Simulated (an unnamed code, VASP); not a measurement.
## CsPbCl3: VASP beside the unnamed code

Aim: how closely do two programs agree when they are given the same cell, functional and k mesh? The cell is taken from a series of runs on this material, whose earlier steps may have relaxed, scaled, displaced or heated it; both programs get it as it stands.

Program: the unnamed code. Level of theory: plane waves, with VASP 6.6.1 beside it; dielectric response at LDA. Results are calculated unless marked as measured.

## 1. The starting structure

Symmetry: R32, No. 155, trigonal system. The conventional cell has a = 8.006 Å, b = 8.006 Å, c = 9.887 Å, α = 90.00°, β = 90.00°, γ = 120.00°. Cs has 12 Cl at 3.85 to 4.15 Å nearest. Pb has 6 Cl at 2.84 Å nearest. Cl has 2 Pb at 2.84 Å and 4 Cs at 3.85 to 4.15 Å nearest. Farther neighbours and most contacts between anions are not listed.

## 2. VASP: dielectric response, LDA

The response to a field tests empty states and converges slowly with the mesh.

Lines of VASP's logs that name or quote its potential files are left out.

File INCAR:

```
SYSTEM = CsPbCl3
PREC = Accurate
ENCUT = 400
EDIFF = 1E-08
NELM = 120
ISMEAR = 0
SIGMA = 0.01
LREAL = .FALSE.
ALGO = Normal
GGA = CA
NBANDS = 28
LORBIT = 11
LWAVE = .FALSE.
LCHARG = .FALSE.
ISIF = 2
LEPSILON = .TRUE.
LASPH = .TRUE.
GGA_COMPAT = .FALSE.
KPAR = 2
```

File POSCAR:

```
CsPbCl3
1.0
    4.0031551156      2.3112226836      3.2955554574
   -4.0031551156      2.3112226836      3.2955554574
    0.0000000000     -4.6224453672      3.2955554574
Cs Pb Cl
1 1 3
Direct
    0.5000000000      0.5000000000      0.5000000000
    0.0000000000      0.0000000000      0.0000000000
    0.5000000000      0.0186003000      0.9813997000
    0.0186003000      0.9813997000      0.5000000000
    0.9813997000      0.5000000000      0.0186003000
```

File KPOINTS:

```
Automatic mesh
0
Gamma
4 4 4
0 0 0
```

Potentials, in the order of the species: Cs_sv, Pb_d and Cl (LDA family, release 64).

Run with:

```bash
mpirun -np 2 vasp_std
```

Numbers of over 12 decimals in the logs are rounded to 6 here.

The program printed:

```text
[banner, memory and clock lines left out]
running    2 mpi-ranks, on    1 nodes
 distrk:  each k-point on    1 cores,    2 groups
 distr:  one band on    1 cores,    1 groups

 POSCAR found type information on POSCAR CsPbCl
 POSCAR found :  3 types and       5 ions
 LDA part: xc-table for (Slater(with rela. corr.)+CA(PZ))
 , standard interpolation
 POSCAR, INCAR and KPOINTS ok, starting setup
 FFT: planning ... GRIDC
 FFT: planning ... GRID_SOFT
 FFT: planning ... GRID
 WAVECAR not read
 entering main loop
       N       E                     dE             d eps       ncg     rms          rms(c)
DAV:   1     0.362512300689E+03    0.36251E+03   -0.16451E+04   728   0.114E+03
DAV:   2     0.203099750937E+02   -0.34220E+03   -0.33051E+03   884   0.301E+02
DAV:   3    -0.187442988920E+02   -0.39054E+02   -0.38837E+02   880   0.114E+02
DAV:   4    -0.201867911385E+02   -0.14425E+01   -0.14395E+01  1076   0.287E+01
DAV:   5    -0.202134060199E+02   -0.26615E-01   -0.26606E-01   920   0.288E+00    0.491E+00
DAV:   6    -0.193851414829E+02    0.82826E+00   -0.15817E+00  1100   0.157E+01    0.322E+00
DAV:   7    -0.193225742350E+02    0.62567E-01   -0.51034E-01  1080   0.412E+00    0.165E+00
DAV:   8    -0.193167170167E+02    0.58572E-02   -0.69800E-02   924   0.195E+00    0.249E-01
DAV:   9    -0.193137699018E+02    0.29471E-02   -0.16582E-02  1096   0.978E-01    0.123E-01
DAV:  10    -0.193137441877E+02    0.25714E-04   -0.17954E-03  1000   0.296E-01    0.304E-02
DAV:  11    -0.193137457928E+02   -0.16051E-05   -0.12545E-04   956   0.748E-02    0.970E-03
DAV:  12    -0.193137446549E+02    0.11379E-05   -0.24630E-05   968   0.469E-02    0.916E-03
DAV:  13    -0.193137435922E+02    0.10627E-05   -0.62271E-06  1080   0.130E-02    0.315E-03
DAV:  14    -0.193137436029E+02   -0.10695E-07   -0.78229E-07   904   0.975E-03    0.198E-03
DAV:  15    -0.193137435372E+02    0.65726E-07   -0.26743E-07  1072   0.378E-03    0.348E-04
DAV:  16    -0.193137435386E+02   -0.13474E-08   -0.16680E-08   748   0.679E-04
   1 F= -.19313744E+02 E0= -.19313744E+02  d E =-.130495E-42
 Linear response reoptimize wavefunctions to high precision
DAV:   1    -0.193137435384E+02    0.17917E-09   -0.90251E-10   504   0.277E-04
DAV:   2    -0.193137435385E+02   -0.15370E-09   -0.31390E-10   508   0.163E-04
DAV:   3    -0.193137435385E+02    0.43656E-10   -0.93111E-11   488   0.940E-05
 Linear response G [H, r] |phi>, progress :
  Direction:   1
       N       E                     dE             d eps       ncg     rms
RMM:   1    -0.181931942147E+03   -0.18193E+03    0.12847E+02  1332   0.121E+02
RMM:   2    -0.179469945301E+03    0.24620E+01   -0.34846E+01  1211   0.326E+01
RMM:   3    -0.180294106297E+03   -0.82416E+00   -0.30006E+00  1281   0.107E+01
RMM:   4    -0.180339932664E+03   -0.45826E-01   -0.47636E-01  1307   0.453E+00
RMM:   5    -0.180345234544E+03   -0.53019E-02   -0.96146E-02  1290   0.167E+00
RMM:   6    -0.180345378748E+03   -0.14420E-03   -0.17696E-02  1339   0.781E-01
RMM:   7    -0.180345928688E+03   -0.54994E-03   -0.41559E-03  1318   0.289E-01
RMM:   8    -0.180345830190E+03    0.98497E-04   -0.66312E-04  1425   0.130E-01
RMM:   9    -0.180345862111E+03   -0.31921E-04   -0.27515E-04  1489   0.543E-02
RMM:  10    -0.180345852140E+03    0.99705E-05   -0.98699E-05  1542   0.231E-02
RMM:  11    -0.180345852072E+03    0.68826E-07   -0.36148E-05  1596   0.976E-03
RMM:  12    -0.180345849470E+03    0.26019E-05   -0.70068E-05  1581   0.633E-03
RMM:  13    -0.180345850632E+03   -0.11624E-05    0.82194E-06  1595   0.426E-03
RMM:  14    -0.180345846761E+03    0.38711E-05   -0.25130E-05  1618   0.377E-03
RMM:  15    -0.180345848727E+03   -0.19656E-05    0.15463E-05  1642   0.345E-03
RMM:  16    -0.180345848738E+03   -0.11705E-07   -0.12021E-04  1643   0.341E-03
RMM:  17    -0.180345849245E+03   -0.50674E-06    0.46937E-05  1703   0.337E-03
RMM:  18    -0.180345849415E+03   -0.16950E-06   -0.84203E-05  1707   0.341E-03
 Linear response G [H, r] |phi>, progress :
  Direction:   2
       N       E                     dE             d eps       ncg     rms
RMM:   1    -0.172624390914E+03   -0.17262E+03    0.24160E+02  1336   0.124E+02
RMM:   2    -0.164581495327E+03    0.80429E+01   -0.36931E+01  1228   0.320E+01
RMM:   3    -0.165495491124E+03   -0.91400E+00   -0.30295E+00  1280   0.106E+01
RMM:   4    -0.165551413260E+03   -0.55922E-01   -0.49264E-01  1323   0.452E+00
RMM:   5    -0.165555084399E+03   -0.36711E-02   -0.74118E-02  1303   0.172E+00
RMM:   6    -0.165557001036E+03   -0.19166E-02   -0.19441E-02  1336   0.830E-01
RMM:   7    -0.165557196673E+03   -0.19564E-03   -0.44559E-03  1339   0.348E-01
RMM:   8    -0.165557261741E+03   -0.65068E-04   -0.12300E-03  1419   0.165E-01
RMM:   9    -0.165557261903E+03   -0.16233E-06   -0.14335E-05  1474   0.606E-02
RMM:  10    -0.165557262263E+03   -0.35998E-06    0.13576E-04  1527   0.208E-02
RMM:  11    -0.165557267482E+03   -0.52192E-05    0.75883E-05  1586   0.105E-02
[...]
Direction:   2
       N       E                     dE             d eps       ncg     rms          rms(c)
RMM:   1    -0.143983725918E+01   -0.14398E+01   -0.63604E+00  1467   0.497E+00
RMM:   2    -0.153418711908E+01   -0.94350E-01   -0.45989E-02  1237   0.111E+00
RMM:   3    -0.153666889278E+01   -0.24818E-02   -0.45132E-03  1299   0.310E-01
[...]
RMM:  17    -0.203816158761E+01   -0.10006E-08   -0.13436E-06   848   0.148E-04
RMM:  18    -0.203816158640E+01    0.12038E-08   -0.96221E-07   843   0.139E-04
RMM:  19    -0.203816158645E+01   -0.43205E-10   -0.15132E-06   855   0.134E-04
RMM:  20    -0.203816158687E+01   -0.42257E-09   -0.98653E-07   854   0.131E-04
RMM:  21    -0.203816158636E+01    0.51175E-09   -0.16830E-06   859   0.131E-04
 change of polarisation eV/A/(eV/A) component  3 :     0.568     1.403     4.076
 dielectric tensor                  component  3 :     0.562     1.387     5.032
 Linear response to external field, progress :
  Direction:   1
       N       E                     dE             d eps       ncg     rms          rms(c)
RMM:   1    -0.190155670093E+01   -0.19016E+01   -0.95563E+00  2684   0.515E+00
RMM:   2    -0.201615421562E+01   -0.11460E+00   -0.61371E-02  2291   0.114E+00    0.253E+00
RMM:   3    -0.185589860319E+01    0.16026E+00   -0.25605E-01  2210   0.216E+00    0.125E+00
RMM:   4    -0.187937708093E+01   -0.23478E-01   -0.23341E-01  2378   0.192E+00    0.358E-01
RMM:   5    -0.189721798628E+01   -0.17841E-01   -0.86407E-03  2251   0.630E-01    0.928E-02
RMM:   6    -0.190501991915E+01   -0.78019E-02   -0.14698E-03  2536   0.286E-01    0.480E-02
RMM:   7    -0.190617947601E+01   -0.11596E-02   -0.61625E-04  2472   0.118E-01    0.238E-02
RMM:   8    -0.190642503482E+01   -0.24556E-03   -0.16513E-04  2434   0.671E-02    0.832E-03
RMM:   9    -0.190627317607E+01    0.15186E-03   -0.30191E-05  2459   0.259E-02    0.670E-03
RMM:  10    -0.190628302370E+01   -0.98476E-05    0.23281E-07  2474   0.107E-02    0.177E-03
RMM:  11    -0.190627412962E+01    0.88941E-05   -0.30249E-06  2375   0.368E-03    0.118E-03
RMM:  12    -0.190626678452E+01    0.73451E-05    0.42820E-06  2560   0.177E-03    0.132E-04
RMM:  13    -0.190626512890E+01    0.16556E-05    0.72322E-07  2445   0.800E-04    0.166E-04
RMM:  14    -0.190626453687E+01    0.59202E-06   -0.12815E-07  2217   0.393E-04    0.192E-05
RMM:  15    -0.190626402186E+01    0.51502E-06    0.51544E-07  1782   0.249E-04    0.315E-05
RMM:  16    -0.190626393251E+01    0.89352E-07   -0.73305E-07  1586   0.163E-04    0.123E-05
RMM:  17    -0.190626383080E+01    0.10171E-06    0.81253E-07  1479   0.137E-04    0.447E-06
 change of polarisation eV/A/(eV/A) component  1 :     3.614     0.492     0.793
 dielectric tensor                  component  1 :     4.574     0.487     0.784
 Linear response to external field, progress :
  Direction:   2
       N       E                     dE             d eps       ncg     rms          rms(c)
RMM:   1    -0.190034996052E+01   -0.19003E+01   -0.95442E+00  4048   0.517E+00
RMM:   2    -0.201601864491E+01   -0.11567E+00   -0.61498E-02  3427   0.116E+00    0.253E+00
RMM:   3    -0.185577026718E+01    0.16025E+00   -0.25554E-01  3320   0.216E+00    0.125E+00
RMM:   4    -0.187927948410E+01   -0.23509E-01   -0.23220E-01  3584   0.192E+00    0.358E-01
RMM:   5    -0.189735249615E+01   -0.18073E-01   -0.87711E-03  3377   0.625E-01    0.928E-02
RMM:   6    -0.190507212084E+01   -0.77196E-02   -0.15276E-03  3760   0.282E-01    0.473E-02
RMM:   7    -0.190619594580E+01   -0.11238E-02   -0.64368E-04  3770   0.120E-01    0.247E-02
RMM:   8    -0.190643305341E+01   -0.23711E-03   -0.18571E-04  3612   0.674E-02    0.783E-03
RMM:   9    -0.190625073707E+01    0.18232E-03   -0.48471E-05  3730   0.290E-02    0.612E-03
RMM:  10    -0.190628545113E+01   -0.34714E-04   -0.80116E-07  3739   0.115E-02    0.152E-03
RMM:  11    -0.190627501317E+01    0.10438E-04   -0.67750E-06  3513   0.369E-03    0.131E-03
RMM:  12    -0.190626927461E+01    0.57386E-05   -0.20724E-06  3908   0.181E-03    0.224E-04
RMM:  13    -0.190626470557E+01    0.45690E-05   -0.90272E-07  3573   0.724E-04    0.112E-04
RMM:  14    -0.190626339749E+01    0.13081E-05    0.18192E-07  3288   0.372E-04    0.363E-05
RMM:  15    -0.190626395921E+01   -0.56172E-06   -0.12891E-06  2855   0.227E-04    0.185E-05
RMM:  16    -0.190626400156E+01   -0.42352E-07   -0.12384E-07  2568   0.160E-04    0.115E-05
RMM:  17    -0.190626390250E+01    0.99068E-07   -0.56604E-07  2233   0.135E-04    0.595E-06
 change of polarisation eV/A/(eV/A) component  2 :    -0.000     3.614    -0.000
 dielectric tensor                  component  2 :    -0.000     4.574    -0.000
 Linear response to external field, progress :
  Direction:   3
       N       E                     dE             d eps       ncg     rms          rms(c)
RMM:   1    -0.194134869144E+01   -0.19413E+01   -0.99258E+00  1543   0.517E+00
RMM:   2    -0.203477123971E+01   -0.93423E-01   -0.63948E-02  1329   0.117E+00    0.253E+00
RMM:   3    -0.187790463707E+01    0.15687E+00   -0.25662E-01  1280   0.215E+00    0.126E+00
RMM:   4    -0.190274653880E+01   -0.24842E-01   -0.23247E-01  1399   0.190E+00    0.361E-01
RMM:   5    -0.192110969565E+01   -0.18363E-01   -0.93788E-03  1363   0.584E-01    0.939E-02
RMM:   6    -0.192875632373E+01   -0.76466E-02   -0.15245E-03  1436   0.255E-01    0.437E-02
RMM:   7    -0.193030159603E+01   -0.15453E-02   -0.83688E-04  1452   0.125E-01    0.334E-02
RMM:   8    -0.193000805275E+01    0.29354E-03   -0.18013E-04  1379   0.671E-02    0.119E-02
RMM:   9    -0.192998888372E+01    0.19169E-04   -0.25587E-05  1471   0.267E-02    0.110E-02
RMM:  10    -0.192991471635E+01    0.74167E-04    0.13620E-05  1411   0.111E-02    0.701E-03
RMM:  11    -0.192988089807E+01    0.33818E-04    0.22714E-06  1417   0.513E-03    0.517E-03
RMM:  12    -0.192985765944E+01    0.23239E-04   -0.30632E-06  1462   0.442E-03    0.295E-03
RMM:  13    -0.192985602544E+01    0.16340E-05    0.11698E-05  1472   0.222E-03    0.175E-03
RMM:  14    -0.192985089692E+01    0.51285E-05   -0.10243E-06  1471   0.106E-03    0.121E-03
RMM:  15    -0.192985495427E+01   -0.40574E-05   -0.29752E-06  1601   0.128E-03    0.137E-04
RMM:  16    -0.192985280984E+01    0.21444E-05   -0.20838E-06  1300   0.397E-04    0.163E-04
RMM:  17    -0.192985358536E+01   -0.77552E-06   -0.43747E-07  1379   0.319E-04    0.198E-05
RMM:  18    -0.192985374873E+01   -0.16337E-06   -0.81534E-07   971   0.143E-04    0.159E-05
RMM:  19    -0.192985390392E+01   -0.15519E-06   -0.76058E-07   846   0.121E-04    0.133E-05
RMM:  20    -0.192985390378E+01    0.14568E-09   -0.11805E-06   807   0.112E-04    0.651E-06
 change of polarisation eV/A/(eV/A) component  3 :     0.570     1.317     3.659
 dielectric tensor                  component  3 :     0.563     1.303     4.619
 Born effective charges drift removed
```

Parts of OUTCAR (step 2):

```text
ion  position               nearest neighbor table
   1  0.500  0.500  0.500-
   2  0.000  0.000  0.000-   5 2.84   3 2.84   5 2.84   3 2.84   4 2.84   4 2.84
   3  0.500  0.019  0.981-   2 2.84   2 2.84
   4  0.019  0.981  0.500-   2 2.84   2 2.84
   5  0.981  0.500  0.019-   2 2.84   2 2.84

  LATTYP: Found a trigonal (rhomboedric) cell.
 ALAT       =     5.6769434510
 COS(alpha) =     0.0054979182

 Subroutine GETGRP returns: Found  6 space group operations
 (whereof  6 operations were pure point group operations)

The static configuration has the point symmetry D_3 .

 Found     13 irreducible k-points:

   k-points           NKPTS =     13   k-points in BZ     NKDIM =     13   number of bands    NBANDS=     28

   dimension x,y,z NGX =    40 NGY =   40 NGZ =   40
   dimension x,y,z NGXF=    80 NGYF=   80 NGZF=   80

   ENCUT  =  400.0 eV  29.40 Ry    5.42 a.u.   9.26  9.26  9.26*2*pi/ulx,y,z

   NELECT =      44.0000    total number of electrons

 k-points in reciprocal lattice and weights: Automatic mesh
   0.00000000  0.00000000  0.00000000       0.016
   0.25000000  0.00000000  0.00000000       0.094
   0.50000000  0.00000000  0.00000000       0.047
   0.25000000  0.25000000  0.00000000       0.094
   0.50000000  0.25000000  0.00000000       0.188
  -0.25000000  0.25000000  0.00000000       0.094
   0.50000000  0.50000000  0.00000000       0.047
   0.25000000  0.25000000  0.25000000       0.031
   0.50000000  0.25000000  0.25000000       0.094
  -0.25000000  0.25000000  0.25000000       0.094
   0.50000000  0.50000000  0.25000000       0.094
  -0.25000000  0.50000000  0.25000000       0.094
   0.50000000  0.50000000  0.50000000       0.016

 average (electrostatic) potential at core
       1 -48.5355       2 -95.8520       3 -97.6795       4 -97.6795       5 -97.6795

  Total       -2.2665966     -2.2665966     -2.2958614      0.0000000     -0.0000000      0.0000000
  in kB      -19.8500098    -19.8500098    -20.1063002      0.0000000     -0.0000000      0.0000000
  external PRESSURE =     -19.9354400 kB  Pullay stress =       0.0000000 kB

  energy-cutoff  :      400.00
  volume of cell :      182.95
      direct lattice vectors                 reciprocal lattice vectors
     4.003155116  2.311222684  3.295555457     0.124901480  0.072111903  0.101146328
    -4.003155116  2.311222684  3.295555457    -0.124901480  0.072111903  0.101146328
     0.000000000 -4.622445367  3.295555457     0.000000000 -0.144223807  0.101146328

 POSITION                                       TOTAL-FORCE (eV/Angst)
 -----------------------------------------------------------------------------------
      0.00000      0.00000      4.94333         0.000000      0.000000      0.000000
      0.00000      0.00000      0.00000         0.000000      0.000000      0.000000
      1.92712     -3.33787      4.94333         0.000637     -0.001104      0.000000
     -3.85424      0.00000      4.94333        -0.001275     -0.000000     -0.000000
      1.92712      3.33787      4.94333         0.000637      0.001104      0.000000
 -----------------------------------------------------------------------------------
    total drift:                               -0.000001      0.000000     -0.000000

 MACROSCOPIC STATIC DIELECTRIC TENSOR (including local field effects in DFT)
 ------------------------------------------------------
           4.574141     0.000000     0.000000
           0.000000     4.574141    -0.000000
          -0.000000    -0.000000     4.619086
 ------------------------------------------------------

 PIEZOELECTRIC TENSOR (including local field effects)  for field in x, y, z        (C/m^2)
          XX          YY          ZZ          XY          YZ          ZX
  --------------------------------------------------------------------------------
  x     0.08847    -0.08847     0.00000     0.00000    -0.02136     0.00000
  y     0.00000     0.00000     0.00000    -0.08847     0.00000     0.02136
  z     0.00000     0.00000     0.00000     0.00000    -0.00000     0.00000

 BORN EFFECTIVE CHARGES (including local field effects) (in |e|, cummulative output)
 ---------------------------------------------------------------------------------
 ion    1
    1     1.41753     0.00000     0.00000
    2     0.00000     1.41753     0.00000
    3     0.00000     0.00000     1.40615
 ion    2
    1     3.96633     0.00000     0.00000
    2     0.00000     3.96633     0.00000
    3     0.00000     0.00000     4.04809
 ion    3
    1    -2.41283    -1.07078    -1.53964
    2    -1.07078    -1.17641    -0.88891
    3    -1.54875    -0.89417    -1.81808
 ion    4
    1    -0.55819     0.00000     0.00000
    2     0.00000    -3.03105     1.77783
    3     0.00000     1.78834    -1.81808
 ion    5
    1    -2.41283     1.07078     1.53964
    2     1.07078    -1.17641    -0.88891
    3     1.54875    -0.89417    -1.81808
```

## Correction: too coarse a k mesh for the dielectric tensor

The dielectric tensor of VASP's dielectric run in step 2 comes from a 4×4×4 mesh. It converges far more slowly with the k mesh than the energy does, because the transitions with the least energy weigh most and often lie in a small part of the zone. VASP doesn't warn of that, so only denser meshes can show it.

The rerun has a denser mesh.

KPOINTS:

```
Automatic mesh
0
Gamma
12 12 12
0 0 0
```

The runs side by side:

| run | k mesh | ε∞ xx | ε∞ zz | Born charge xx of the first Cs (e) | Born charge xx of the first Cl (e) |
| --- | --- | --- | --- | --- | --- |
| first run | 4×4×4 | 4.574 | 4.619 | 1.418 | -2.413 |
| the same again | 4×4×4 | 4.574 | 4.619 | 1.418 | -2.413 |
| test | 6×6×6 | 4.108 | 4.147 | 1.332 | -2.266 |
| test | 8×8×8 | 4.006 | 4.044 | 1.319 | -2.243 |
| rerun | 12×12×12 | 3.979 | 4.016 | 1.316 | -2.239 |

The last two rows agree within 0.028 in ε∞ and 0.005 e, so these results are converged in this setting to about that. The first run was on 2 MPI ranks of Intel Xeon Platinum 8488C (Sapphire Rapids), shared host. The new runs used another build of VASP 6.6.1, on 8 MPI ranks of AMD EPYC (Zen 3) in a virtual machine, shared host.

ε∞ xx goes from 4.574 to 3.979 (-13.0 %), ε∞ zz goes from 4.619 to 4.016 (-13.0 %) and the Born charge xx of the first Cs goes from 1.418 to 1.316 e (-7.1 %). These values supersede the first ones. Other numbers and conclusions above still rest on the first settings, and may be off too.

[end of part 1 of 2]

[Lines on the potential files, build, host, timing and source positions are cut from VASP's logs without a mark.]

[Logs are printed without paths, hosts, clocks, repeated set-up lines and the standing remarks that a program may print on its own settings, such as how far it seeks lower states.]

[Hosts, paths, dates, database ids (printed as entryN), source tags and the programs' standing remarks are cut or masked in the printed files.]
